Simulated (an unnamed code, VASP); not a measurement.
# Cross-check of TeWS between VASP and the unnamed code, part 2 of 2

Aim: how closely do two programs agree when they are given the same cell, functional and k mesh? The cell is taken from a series of runs on this material, whose earlier steps may have relaxed, scaled, displaced or heated it; both programs get it as it stands.

VASP 6.6.1 and the unnamed code.

So far: The structure; VASP: zone-centre phonons, PBEsol.

## (3) the unnamed code: zone-centre phonons, PBEsol

Level of this step: the unnamed code beside VASP: Kohn-Sham DFT, plane waves, PBEsol (unnamed code).

The unnamed code runs on its PAW soft_1 files.

The same cell, functional and mesh now go to the unnamed code, which takes its cutoff from its data sets.

File input.yaml:

```yaml
crystal:
  lattice:
    - [3.4822537329, 0.0, 0.0]
    - [-1.7411268664, 3.0157201951, 0.0]
    - [0.0, 0.0, 30.4]
  atoms:
    - { symbol: W, position: [0.3333333333, 0.6666666667, 0.3324583981] }
    - { symbol: S, position: [0.6666666667, 0.3333333333, 0.3791109571] }
    - { symbol: Te, position: [0.6666666667, 0.3333333333, 0.2719832762] }
  periodic: [true, true, false]
kpoints:
  mp_grid: { grid: [9, 9, 1] }
hamiltonian:
  xc: pbesol
  pseudopotentials: { kind: paw, paw: { folder: soft_1 }, xc_functional: pbe }
scf:
  occupations: { method: fixed }
output:
  eigenvalues: true
phonons:
  method: dfpt
```

On the command line:

```
> dft run input.yaml --threads 4 --pin off --max-ram 16384MiB --backend cpu --events-out ev --progress --plain --runs-dir out
```

Numbers of over 12 decimals in the logs are rounded to 6 here.

Output:

```text
Engine: dft, aarch64-unknown-linux-gnu
Pseudopotentials: kind: paw
Pseudopotential: W, paw, valence charge 14, recommended cutoff 420 eV (normal), soft_1/W.paw
Pseudopotential: S, paw, valence charge 6, recommended cutoff 420 eV (normal), soft_1/S.paw
Pseudopotential: Te, paw, valence charge 16, recommended cutoff 420 eV (normal), soft_1/Te.paw
Functional definition: PBEsol
  exchange = pbesol_x
  correlation = pbesol_c
Crystal: 3 atoms, lattice volume = 319.246 Å³
Basis set: ecut = 420 eV, 6215 PW (Γ), exchange–correlation on 48×48×432 points (8 copies of the dense FFT grid, shifted against one another)
Bands: 22, of which v1, the nominal top of the filled ones, is band 18 counted from 1 (17 counted from 0)
Symmetry: 6 space group operations
k-points: 25 of 81 (irreducible under 2 space group operations, time reversal used)
Non-local potential: W, projectors of the file, l = 0: 3, l = 1: 2, l = 2: 2, l = 3: 1
Non-local potential: S, projectors of the file, l = 0: 2, l = 1: 2, l = 2: 1
Non-local potential: Te, projectors of the file, l = 0: 2, l = 1: 2, l = 2: 2, l = 3: 1
PAW form: soft (Blöchl's): semilocal exchange-correlation on the pseudo side does not see the compensation charge
PAW frozen core: W, regenerated for the run's functional, and the local potential with it (the file was generated under x = pbe(κ = 0.804, μ = 0.219515), c = pbe(β = 0.066725))
PAW frozen core: S, regenerated for the run's functional, and the local potential with it (the file was generated under x = pbe(κ = 0.804, μ = 0.219515), c = pbe(β = 0.066725))
PAW frozen core: Te, regenerated for the run's functional, and the local potential with it (the file was generated under x = pbe(κ = 0.804, μ = 0.219515), c = pbe(β = 0.066725))
PAW one-centre angular grid: W, 590 points (default); XC on 64 Gauss nodes
PAW one-centre angular grid: S, 110 points (default); XC on 64 Gauss nodes
PAW one-centre angular grid: Te, 590 points (default); XC on 64 Gauss nodes
Initial density: superposition of atomic densities (neutral atoms: chi_scale 0, normalization atom)
Initial wavefunctions: pseudopotential atomic-orbital guess
Functional: x = pbesol(κ = 0.804, μ = 0.123457), c = pbesol(β = 0.046)
SCF iter   1: F=—  HF=-18045.552426 eV  |F-HF|=—  |Δ(HF+E_count)|=         —  Δρ=1.65e-2  dr2=2.49e0  ethr=3.10e-3  ⟨swp⟩=7.9  Hψ=3368  notcnv=0  defer=45
preconditioner: auto → Resta (q_TF=auto, 1.896 Å⁻¹)  ε∞=2.3  [insulator: Δε(μ)=0.483 eV  Ē_g=7.847 eV  n_scr=18 (ndim 8)  ℏωp=8.8 eV  f_vac=0.755  ε∞_Penn≈2.3  vacuum switching on, ρ_ref=4.5e-3 e/Å³]
SCF iter   2: F=—  HF=-18045.491349 eV  |F-HF|=—  |Δ(HF+E_count)|=   6.11e-2  Δρ=1.17e-2  dr2=4.06e0  ethr=3.10e-3  ⟨swp⟩=6.2  Hψ=1679  notcnv=0  defer=40
SCF iter   3: F=—  HF=-18045.152246 eV  |F-HF|=—  |Δ(HF+E_count)|=   3.39e-1  Δρ=6.73e-3  dr2=3.57e-1  ethr=3.10e-3  ⟨swp⟩=4.3  Hψ=1046  notcnv=0  defer=47
SCF iter   4: F=—  HF=-18045.110057 eV  |F-HF|=—  |Δ(HF+E_count)|=   4.22e-2  Δρ=2.62e-3  dr2=3.06e-2  ethr=9.93e-4  ⟨swp⟩=3.2  Hψ=955  notcnv=0  defer=46
SCF iter   5: F=—  HF=-18045.109083 eV  |F-HF|=—  |Δ(HF+E_count)|=   9.74e-4  Δρ=1.27e-3  dr2=5.25e-3  ethr=8.51e-5  ⟨swp⟩=4.1  Hψ=1315  notcnv=0  defer=50
SCF iter   6: F=—  HF=-18045.108411 eV  |F-HF|=—  |Δ(HF+E_count)|=   6.72e-4  Δρ=4.49e-4  dr2=5.83e-4  ethr=1.46e-5  ⟨swp⟩=3.7  Hψ=1193  notcnv=0  defer=50
SCF iter   7: F=—  HF=-18045.108480 eV  |F-HF|=—  |Δ(HF+E_count)|=   6.90e-5  Δρ=1.13e-4  dr2=3.93e-5  ethr=1.62e-6  ⟨swp⟩=2.9  Hψ=1082  notcnv=0  defer=50
SCF iter   8: F=—  HF=-18045.108505 eV  |F-HF|=—  |Δ(HF+E_count)|=   2.53e-5  Δρ=2.75e-5  dr2=3.69e-6  ethr=1.09e-7  ⟨swp⟩=3.4  Hψ=1053  notcnv=0  defer=50
SCF iter   9: F=—  HF=-18045.108588 eV  |F-HF|=—  |Δ(HF+E_count)|=   8.28e-5  Δρ=5.94e-6  dr2=1.70e-7  ethr=1.03e-8  ⟨swp⟩=3.4  Hψ=1076  notcnv=0  defer=48
SCF iter  10: F=—  HF=-18045.108588 eV  |F-HF|=—  |Δ(HF+E_count)|=   1.27e-7  Δρ=1.46e-6  dr2=8.13e-9  ethr=4.74e-10  ⟨swp⟩=3.0  Hψ=1135  notcnv=0  defer=48
SCF iter  11: F=—  HF=-18045.108588 eV  |F-HF|=—  |Δ(HF+E_count)|=   1.09e-9  Δρ=3.85e-7  dr2=1.47e-9  ethr=2.26e-11  ⟨swp⟩=3.8  Hψ=1353  notcnv=0  defer=48
SCF iter  12: F=—  HF=-18045.108588 eV  |F-HF|=—  |Δ(HF+E_count)|=  7.93e-10  Δρ=1.72e-7  dr2=8.21e-10  ethr=4.07e-12  ⟨swp⟩=2.8  Hψ=980  notcnv=0  defer=48
SCF iter  13: F=-18045.108588 eV  HF=-18045.108588 eV  |F-HF|=1.46e-11  |Δ(HF+E_count)|=  4.37e-11  Δρ=6.14e-8  dr2=1.46e-11  ethr=1.00e-12  ⟨swp⟩=20.0  Hψ=6395  notcnv=0
SCF 1 converged in 13 iterations: F = -18045.108588 eV  dr2 = 1.46e-11
  greatest PAW one-centre occupation: 0.999 electrons in one spin orbital (limit 2), on the W atom at site 0 (counted from 0), in its partial waves of l = 0
DFPT response loops at Γ: preconditioner auto → none (the input reference at scf.mixing.eps_inf says where Resta's filter doesn't serve); β = 0.50; Broyden in place of MSR1
SCF converged after 13 iterations
Free energy (F): -18045.108588 eV
Harris-Foulkes:  -18045.108588 eV  (|F-HF|=1.46e-11)
Internal energy: -18045.108588 eV  (E = F + TS)
E sigma→0 (E₀):  -18045.108588 eV
Fermi energy:    -4.819990 eV
--- Per-component energies (eV) ---
  E_band       = -1023.945416
  E_kinetic    = 697.858518
  E_local      = -70223.572247  (includes V_loc(G=0)·N_el)
  E_nonlocal   = 81.052562
  E_hartree    = 34702.905275
  E_xc         = -473.999836
  E_vxc        = -413.791386  (∫ρ·V_xc dr)
  E_paw        = -13637.654431  (= ΣΔE_a)
  E_vpaw       = -571.303653  (= ΣTr[D̂ρ^β])
  E_aug_tail   = 0.000236  (compensation charges beyond the density's cutoff)
  E_ewald      = 30807.642716
  E_core_change = 0.658618  (= ΣΔE_core)
  E_smearing   = -0.000000  (= −TS)
  E_closure    = -0.000000  (closes the sum)
  Σ components = -18045.108588   (vs F -18045.108588, Δ=0.00e0)
--- Band table (eV; the first three rows and the last of 25) ---
  k-point 0: bands = [... 14 lower, -7.3880, -6.4810, -6.4810, -4.8200, -2.7235, -2.7235, -1.9525, -1.9525]
  k-point 1: bands = [... 14 lower, -7.4542, -6.6578, -6.6394, -5.0114, -2.9188, -2.6186, -2.6122, -2.0794]
  k-point 2: bands = [... 14 lower, -8.1928, -6.8641, -6.8069, -5.6118, -3.5000, -2.9601, -2.5531, -1.7474]
  k-point 24: bands = [... 14 lower, -8.4783, -8.0351, -6.8106, -5.8779, -3.6765, -3.4158, -2.3842, -1.3390]
--- Phonons (Γ-DFPT): 6 representative perturbations + reference, on 25 of 81 k-points (Σ response iterations 29) ---
  k mesh reduced under 2 symmetry operations, with k and −k counted as one. Each operation leaves every solved perturbation unchanged. A smaller set is not used because it would not reduce the number of displacements times k-points to solve
  ASR residual: 5.930e-5 → 0.000e0 eV/Å²; symmetrization residual: 1.577e-5 eV/Å²
  ASR residual per site (eV/Å²): 2.09e-5 2.66e-5 5.93e-5
  Γ frequencies (cm⁻¹): 0.00 0.00 0.00 150.58 150.58 215.74 295.51 295.51 371.33
  non-analytic LO–TO correction: not included (Born effective charges unavailable; polar crystals: no LO–TO splitting at Γ)
```

It took 36 s on 4 threads of Arm Neoverse V2, shared host; peak memory 1.1 GiB.

## (4) Differences

Known differences besides the potentials themselves: fixed occupations in the unnamed code, narrow Gaussian smearing in VASP; the unnamed code cuts the interaction across the vacuum, VASP repeats the sheet with a dipole correction (LDIPOL); the data sets hold 36 valence electrons in the unnamed code (on its PAW soft_1 files) and 18 in VASP; the cutoff is 420 eV in the unnamed code and 600 eV in VASP; the unnamed code makes its cores anew for this functional, VASP keeps those of its PBE data sets. Total energies have different zeros and are not compared.

Both answers:

```
                              quantity  unnamed  VASP  difference
frequency 1 of the sorted lists (cm⁻¹)     0.0  -25.5       +25.5
```

That frequency is where the two lists differ most. Here are all the zone-centre modes by rising frequency (cm⁻¹; imaginary ones negative). Three are rigid translations and should lie at zero:

```csv
program,modes
unnamed code,"0.0, 0.0, 0.0, 150.6, 150.6, 215.7, 295.5, 295.5, 371.3"
VASP,"-25.5, 0.0, 0.0, 150.4, 150.4, 215.6, 296.4, 296.4, 390.3"
```

Not compared: the zone-centre modes one by one (VASP has an acoustic mode far from zero). Where the cell holds vacuum, a pressure given here is an average over it and none of the material.

## (5) What came out

| Quantity | Value |
| --- | --- |
| difference in frequency 1 of the sorted lists (zone-centre phonons, PBEsol) | 26 cm⁻¹ |

What this shows: The difference in frequency 1 of the sorted lists is 26 cm⁻¹ (zone-centre phonons, PBEsol). The data sets hold unlike numbers of valence electrons (36 in the unnamed code and 18 in VASP), so part of the differences may come from the potentials. What causes the difference of the zone-centre phonons, PBEsol pair stays open here. Such differences can come from data sets, numerical settings and the points named under the comparisons, not from the functional's error against experiment.

## Going back: the dipole correction in a response run

The run discussed here is shown in an earlier part, not in this one.

The input of VASP's phonon run of TeWS at PBEsol combines linear response (IBRION = 8) with the dipole correction (LDIPOL). VASP doesn't warn of that, but in this version the combination can spoil the modes that move atoms along the normal. The modes show it: a free slab can be moved in any direction at no cost, so three of them must be zero, yet only two lie within 10 cm⁻¹ of zero.

The rerun leaves the dipole correction out. Changes to INCAR:

```diff
-LDIPOL = .TRUE.
-IDIPOL = 3
-DIPOL = 0.5 0.5 0.328
-LVHAR = .TRUE.
-KPAR = 2
+KPAR = 4
```

KPAR shares the k points among the ranks. The runs of the test:

| run | LDIPOL |
| --- | --- |
| first run | on |
| rerun | off |
| finite displacements | on |

The modes in cm⁻¹, with imaginary ones negative and each column sorted, so that a row need not be the same vibration throughout:

| no. | first run | rerun | finite displacements | unnamed code, unchanged |
| --- | --- | --- | --- | --- |
| 1 | -25.5 | 0.0 | 0.0 | 0.0 |
| 2 | 0.0 | 0.0 | 0.0 | 0.0 |
| 3 | 0.0 | 0.0 | 0.0 | 0.0 |
| 4 | 150.4 | 150.4 | 150.4 | 150.6 |
| 5 | 150.4 | 150.4 | 150.4 | 150.6 |
| 6 | 215.6 | 216.3 | 216.2 | 215.7 |
| 7 | 296.4 | 296.5 | 296.4 | 295.5 |
| 8 | 296.4 | 296.5 | 296.4 | 295.5 |
| 9 | 390.3 | 373.8 | 373.6 | 371.3 |

Finite displacements (IBRION = 6) are an independent check, and do work with the dipole correction. Row by row, the rerun and that check differ by at most 0.2 cm⁻¹. The first run was on 2 MPI ranks of Intel Xeon Platinum 8488C (Sapphire Rapids), shared host. The new runs used another build of VASP 6.6.1, on 4 MPI ranks of AMD EPYC (Zen 3) in a virtual machine, shared host.

Row by row, the first run and the rerun differ most at no. 1 (-25.5 against 0.0 cm⁻¹) and no. 9 (390.3 against 373.8 cm⁻¹). Row by row, the rerun and the unnamed code differ by at most 2.5 cm⁻¹. The new values replace the first ones. The other numbers above are still those of the first settings.

[Lines on the potential files, build, host, timing and source positions are cut from VASP's logs without a mark.]

[Logs are printed without paths, hosts, clocks, repeated set-up lines and the standing remarks that a program may print on its own settings, such as how far it seeks lower states.]

[Hosts, paths, dates, database ids (printed as entryN), source tags and the programs' standing remarks are cut or masked in the printed files.]

[VASP runs that did not converge can be left out without a line of their own.]
